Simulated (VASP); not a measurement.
# CdTe (F-43m) in VASP: a series of runs

The runs below take CdTe through dielectric tensor, with r2SCAN.

Everything below comes from runs of VASP 6.6.1. Logs are shortened: lines on timing, memory, paths and dates and some standing lists are left out, and cuts for length are marked.

### 1 The cell of the first run

Symmetry: F-43m, No. 216, cubic system. Conventional cell: a = 6.429 Å, b = 6.429 Å, c = 6.429 Å, α = 90.00°, β = 90.00°, γ = 90.00°. Within 3.7 Å of Cd (site symmetry -43m) lie 4 Te at 2.78 Å. Te (site symmetry -43m) has 4 Cd at 2.78 Å within 3.7 Å.

### 2 Dielectric tensor, r2SCAN (strain -2.0%)

INCAR

```
PREC = Accurate ; ENCUT = 520
EDIFF = 1E-8 ; ISMEAR = 0
SIGMA = 0.01 ; LREAL = F
LASPH = T ; NELM = 80
ALGO = Normal ; ISIF = 2
LWAVE = F ; LCHARG = F
METAGGA = R2SCAN ; LMIXTAU = T
LCALCEPS = T
```

KPOINTS

```
Automatic mesh
0
Gamma
  6 6 6
```

POSCAR

```
CdTe
1.0
    0.0000000000      3.2143560138      3.2143560138
    3.2143560138      0.0000000000      3.2143560138
    3.2143560138      3.2143560138      0.0000000000
Cd Te
1 1
Direct
    0.0000000000      0.0000000000      0.0000000000
    0.2500000000      0.2500000000      0.2500000000
```

Potentials or basis: VASP PAW PBE potentials, release 64 (Cd, Te).

Run with:

```console
$ cat potpaw_PBE.64/Cd/POTCAR potpaw_PBE.64/Te/POTCAR > POTCAR
$ mpirun -np 1 vasp_std > vasp.out
```

OUTCAR:

```text
PREC = Accurate
   ENCUT = 520
   EDIFF = 1E-8
   ISMEAR = 0
   LREAL = F
   LASPH = T
   NELM = 80
   ISIF = 2
   METAGGA = R2SCAN

 ion  position               nearest neighbor table
   1  0.000  0.000  0.000-   2 2.78   2 2.78   2 2.78   2 2.78
   2  0.250  0.250  0.250-   1 2.78   1 2.78   1 2.78   1 2.78

  LATTYP: Found a face centered cubic cell.
 ALAT       =     6.4287120276

  Lattice vectors:

 A1 = (   0.0000000000,   3.2143560138,   3.2143560138)
 A2 = (   3.2143560138,   0.0000000000,   3.2143560138)
 A3 = (   3.2143560138,   3.2143560138,   0.0000000000)

Analysis of symmetry for initial positions (statically):
=====================================================================
 Subroutine PRICEL returns:
 Original cell was already a primitive cell.

 Routine SETGRP: Setting up the symmetry group for a
 face centered cubic supercell.

 Subroutine GETGRP returns: Found 24 space group operations
 (whereof 24 operations were pure point group operations)
 out of a pool of 48 trial point group operations.

The static configuration has the point symmetry T_d .

Analysis of symmetry for dynamics (positions and initial velocities):
=====================================================================
 Subroutine PRICEL returns:
 Original cell was already a primitive cell.

 Routine SETGRP: Setting up the symmetry group for a
 face centered cubic supercell.

 Subroutine GETGRP returns: Found 24 space group operations
 (whereof 24 operations were pure point group operations)
 out of a pool of 48 trial point group operations.

The dynamic configuration has the point symmetry T_d .

 Subroutine INISYM returns: Found 24 space group operations
 (whereof 24 operations are pure point group operations),
 and found     1 'primitive' translations

----------------------------------------------------------------------------------------

                                     Primitive cell

  volume of cell :      66.4220

  direct lattice vectors                    reciprocal lattice vectors
     0.000000000  3.214356014  3.214356014    -0.155552153  0.155552153  0.155552153
     3.214356014  0.000000000  3.214356014     0.155552153 -0.155552153  0.155552153
     3.214356014  3.214356014  0.000000000     0.155552153  0.155552153 -0.155552153

  length of vectors
     4.545785869  4.545785869  4.545785869     0.269424233  0.269424233  0.269424233

  position of ions in fractional coordinates (direct lattice)
     0.000000000  0.000000000  0.000000000
     0.250000000  0.250000000  0.250000000

  ion indices of the primitive-cell ions
   primitive index   ion index
                 1           1
                 2           2

----------------------------------------------------------------------------------------

 KPOINTS: Automatic mesh

Automatic generation of k-mesh.
 Grid dimensions read from file:
 generate k-points for:    6    6    6

 Generating k-lattice:

  Cartesian coordinates                     Fractional coordinates (reciprocal lattice)
    -0.025925359  0.025925359  0.025925359     0.166666667  0.000000000  0.000000000
     0.025925359 -0.025925359  0.025925359     0.000000000  0.166666667  0.000000000
     0.025925359  0.025925359 -0.025925359     0.000000000  0.000000000  0.166666667

  Length of vectors
     0.044904039  0.044904039  0.044904039

  Shift w.r.t. Gamma in fractional coordinates (k-lattice)
     0.000000000  0.000000000  0.000000000

 Subroutine IBZKPT returns following result:
 ===========================================

 Found     16 irreducible k-points:

 Following reciprocal coordinates:
            Coordinates               Weight
  0.000000  0.000000  0.000000      1.000000
  0.166667  0.000000  0.000000      8.000000
  0.333333  0.000000  0.000000      8.000000
  0.500000  0.000000  0.000000      4.000000
  0.166667  0.166667  0.000000      6.000000
  0.333333  0.166667  0.000000     24.000000
[... 8 lines left out ...]
 -0.333333  0.333333  0.166667     24.000000
 -0.333333  0.500000  0.166667     12.000000
   k-points           NKPTS =     16   k-points in BZ     NKDIM =     16   number of bands    NBANDS=     13
   number of dos      NEDOS =    301   number of ions     NIONS =      2
   total plane-waves  NPLWV =  46656
   dimension x,y,z NGX =    36 NGY =   36 NGZ =   36
   dimension x,y,z NGXF=    72 NGYF=   72 NGZF=   72
   ions per type =               1   1
   NGX,Y,Z   is equivalent  to a cutoff of  13.17, 13.17, 13.17 a.u.
   NGXF,Y,Z  is equivalent  to a cutoff of  26.33, 26.33, 26.33 a.u.
 SYSTEM =  unknown system
   PREC   = accura    normal or accurate (medium, high low for compatibility)
   ISTART =      0    job   : 0-new  1-cont  2-samecut
   ICHARG =      2    charge: 1-file 2-atom 10-const
   ISPIN  =      1    spin polarized calculation?
   LNONCOLLINEAR =      F non collinear calculations
   LSORBIT =      F    spin-orbit coupling
   LASPH  =      T    aspherical Exc in radial PAW
   ENCUT  =  520.0 eV  38.22 Ry    6.18 a.u.   8.45  8.45  8.45*2*pi/ulx,y,z
   NELM   =     80;   NELMIN=  2; NELMDL= -5     # of ELM steps
   EDIFF  = 0.1E-07   stopping-criterion for ELM
   LREAL  =      F    real-space projection
   EDIFFG = 0.1E-06   stopping-criterion for IOM
   NSW    =      0    number of steps for IOM
   IBRION =     -1    ionic relax: 0-MD 1-quasi-New 2-CG
   NFREE  =      0    steps in history (QN), initial steepest desc. (CG)
   ISIF   =      2    stress and relaxation
   ISYM   =      2    0-nonsym 1-usesym 2-fastsym
   POTIM  = 0.5000    time-step for ionic-motion
   TEBEG  =    0.0;   TEEND  =   0.0 temperature during run
   PSTRESS=    0.0 pullay stress
   NELECT =      18.0000    total number of electrons
   NUPDOWN=      -1.0000    fix difference up-down
   EMIN   =  10.00;   EMAX   =-10.00  energy-range for DOS
   EFERMI =   0.00;   METHOD = LEGACY
   ISMEAR =     0;   SIGMA  =   0.01  broadening in eV -4-tet -1-fermi 0-gaus
   EFERMI_NEDOS =   21; number of points for ismear=-14 and -15
   IALGO  =     38    algorithm
   IMIX   =      4    mixing-type and parameters
     AMIX     =   0.40;   BMIX     =  1.00
     AMIX_MAG =   1.60;   BMIX_MAG =  1.00
  volume/ion in A,a.u.               =      33.21       224.12
  Fermi-wavevector in a.u.,A,eV,Ry     =   1.059404  2.001984 15.270326  1.122337
  Thomas-Fermi vector in A             =   2.194748
   LORBIT       =      0    0 simple, 1 ext, 2 COOP (PROOUT), +10 PAW based schemes
   METAGGA = R2SCAN    functional components
   LHFCALC =     F    Hartree Fock is set to
   AEXX    =    0.0000 exact exchange contribution
   IVDW    =     0    specifies the selected vdW correction
   LEPSILON=     F    determine dielectric tensor
   LRPA    =     F    only Hartree local field effects (RPA)
   LRPA       =     F
 non-spin polarized calculation
 Gauss-broadening in eV      SIGMA  =   0.01
  energy-cutoff  :      520.00
  volume of cell :       66.42
 maximum number of plane-waves:      1820
 NGX is ok and might be reduce to    36
   NGX = 17   NGY = 17   NGZ = 17

 number of electron      17.9999994 magnetization

 Free energy of the ion-electron system (eV)
  ---------------------------------------------------
  ext. energy  EPLUGINS =         0.00000000
  ---------------------------------------------------
  free energy    TOTEN  =       -46.60502876 eV

  energy without entropy =      -46.60502876  energy(sigma->0) =      -46.60502876

 E-fermi :   2.4066     XC(G=0):  -9.2173

 val. band max:        2.3311788856   @ k =   0.0000   0.0000   0.0000
 cond. band min:   10000.0000000000   @ k =   0.0000   0.0000   0.0000
 fundamental gap:   9997.6688211144
 Fermi energy:         2.4065968387

 k-point     1 :       0.0000    0.0000    0.0000
  band No.  band energies     occupation
      1      -9.3464      2.00000
      2      -6.3212      2.00000
      3      -6.3205      2.00000
      4      -6.3198      2.00000
      5      -6.0155      2.00000
      6      -6.0155      2.00000
      7       2.3305      2.00000
      8       2.3311      2.00000
      9       2.3312      2.00000
     10   10000.0000      0.00000
     11   10000.0000      0.00000
     12   10000.0000      0.00000
     13   10000.0000      0.00000
[... 354 lines left out ...]
  band No.  band energies     occupation
      1      -9.0208      2.00000
      2      -6.2480      2.00000
      3      -6.2355      2.00000
      4      -6.0765      2.00000
      5      -6.0006      2.00000
      6      -5.9373      2.00000
      7      -0.8700      2.00000
      8       1.1493      2.00000
      9       1.2456      2.00000
     10   10000.0000      0.00000
     11   10000.0000      0.00000
     12   10000.0000      0.00000
     13   10000.0000      0.00000

 [... further k-points ...]

------------------------ aborting loop because EDIFF is reached ----------------------------------------

            Ionic dipole moment: p[ion]=(     9.64307     9.64307     9.64307 ) |e| Angst

 Total electronic dipole moment: p[elc]=(     0.02016     0.02016     0.04291 ) |e| Angst

 MACROSCOPIC STATIC DIELECTRIC TENSOR (including local field effects)
 ------------------------------------------------------
           7.202747     0.000000     0.000000
          -0.000000     7.202747     0.000000
          -0.000000    -0.000000     7.202747
 ------------------------------------------------------

 PIEZOELECTRIC TENSOR (including local field effects) (e Angst)
          XX          YY          ZZ          XY          YZ          ZX
  --------------------------------------------------------------------------------
  x    -0.00000    -0.00000    -0.00000    -0.00000    -2.35601    -0.00000
  y    -0.00000    -0.00000    -0.00000    -0.00000     0.00000    -2.35601
  z     0.00000     0.00000    -0.00000    -2.35601     0.00000     0.00000

 PIEZOELECTRIC TENSOR (including local field effects) (C/m^2)
          XX          YY          ZZ          XY          YZ          ZX
  --------------------------------------------------------------------------------
  x    -0.00000    -0.00000    -0.00000    -0.00000    -0.56830    -0.00000
  y    -0.00000    -0.00000    -0.00000    -0.00000     0.00000    -0.56830
  z     0.00000     0.00000    -0.00000    -0.56830     0.00000     0.00000

 BORN EFFECTIVE CHARGES (including local field effects) (in |e|, cummulative output)
 ---------------------------------------------------------------------------------
 ion    1
    1     2.13281    -0.00000    -0.00000
    2     0.00000     2.13281    -0.00000
    3     0.00000     0.00000     2.13281
 ion    2
    1    -2.13281     0.00000     0.00000
    2     0.00000    -2.13281     0.00000
    3     0.00000     0.00000    -2.13281

  FORCE on cell =-STRESS in cart. coord.  units (eV):
  Direction    XX          YY          ZZ          XY          YZ          ZX
  --------------------------------------------------------------------------------------
  -------------------------------------------------------------------------------------
  Total        1.2041620      1.2041620      1.2041620     -0.0000000      0.0000000      0.0000000
  in kB       29.0458160     29.0458160     29.0458160     -0.0000000      0.0000000      0.0000000
  external PRESSURE =      29.0458160 kB  Pullay stress =       0.0000000 kB

 VOLUME and BASIS-vectors are now :
 -----------------------------------------------------------------------------
  energy-cutoff  :      520.00
  volume of cell :       66.42
      direct lattice vectors                 reciprocal lattice vectors
     0.000000000  3.214356014  3.214356014    -0.155552153  0.155552153  0.155552153
     3.214356014  0.000000000  3.214356014     0.155552153 -0.155552153  0.155552153
     3.214356014  3.214356014  0.000000000     0.155552153  0.155552153 -0.155552153

 POSITION                                       TOTAL-FORCE (eV/Angst)
 -----------------------------------------------------------------------------------
      0.00000      0.00000      0.00000        -0.000000     -0.000000     -0.000000
      1.60718      1.60718      1.60718         0.000000      0.000000      0.000000
 -----------------------------------------------------------------------------------
    total drift:                               -0.000002     -0.000002     -0.000002

  FREE ENERGIE OF THE ION-ELECTRON SYSTEM (eV)
  ---------------------------------------------------
  free  energy   TOTEN  =       -46.6050287563 eV

  energy  without entropy=      -46.6050287563  energy(sigma->0) =      -46.60502876
```

It took 37 min on 1 thread of Intel Xeon Platinum 8488C (Sapphire Rapids), shared host; peak memory 0.43 GiB.

Results:

```
Band gap on the k mesh                  : 1.35 eV
Electronic dielectric tensor (diagonal) : 7.20
Born charges (mean of the diagonal)     : Cd +2.13; Te -2.13 e
```

Electronic dielectric tensor:
```
7.20 0.00 0.00
0.00 7.20 0.00
0.00 0.00 7.20
```

Born effective charge tensors (e):
atom 1, Cd
```
2.13 0.00 0.00
0.00 2.13 0.00
0.00 0.00 2.13
```
atom 2, Te
```
-2.13  0.00  0.00
 0.00 -2.13  0.00
 0.00  0.00 -2.13
```

Dipole moments of the cell (e·Å, modulo the quantum; the electronic one includes what the last applied field induces): ionic 9.643, 9.643, 9.643; electronic 0.020, 0.020, 0.043

Caveat: the cell differs from its parent crystal (strain -2.0%); the PAW data sets were made with another functional, which shifts forces and pressure a little; spin-orbit coupling is left out, which moves the levels of the heavy elements.

[end of part 1 of 2]

Where the log of VASP gives a gap of about 10000 eV, its empty bands hold a placeholder energy. The results here don't use that gap.

Follow-up:

There is a warning in the output of one of the VASP runs behind these results (CdTe, r2SCAN, 6×6×6 mesh):

```
One or more components of EFIELD_PEAD are too large for comfort. In
all probability, you are too near to the onset of Zener tunneling.
Possible SOLUTIONS:
) Choose a smaller electric field.
) Use a less dense grid of k-points.
```

The finite field is too strong for this gap and k mesh. Near the onset of Zener tunnelling the polarised state is no longer stable, and the response needn't be linear. A weaker field also needs a tight EDIFF, as the signal shrinks with it.

The run was repeated with this line in the INCAR, and nothing else changed:

```
EFIELD_PEAD = 0.002 0.002 0.002
```

The warning no longer appears.

|  | first run | second run |
| --- | --- | --- |
| electronic dielectric constant, mean of the diagonal | 7.20 | 7.18 |
| largest Born charge in size, mean of the diagonal (e) | 2.13 | 2.17 |

With the change the largest Born charge rises by 0.04 e. The weaker field's signal is nearer the noise of the electronic convergence, so the difference is a guide to the uncertainty rather than a correction.

Both runs used VASP 6.6.1, the later one in a build with local bug fixes that don't change this comparison. The second took 25 min on one core of an Intel Xeon Platinum 8375C, on a shared host.
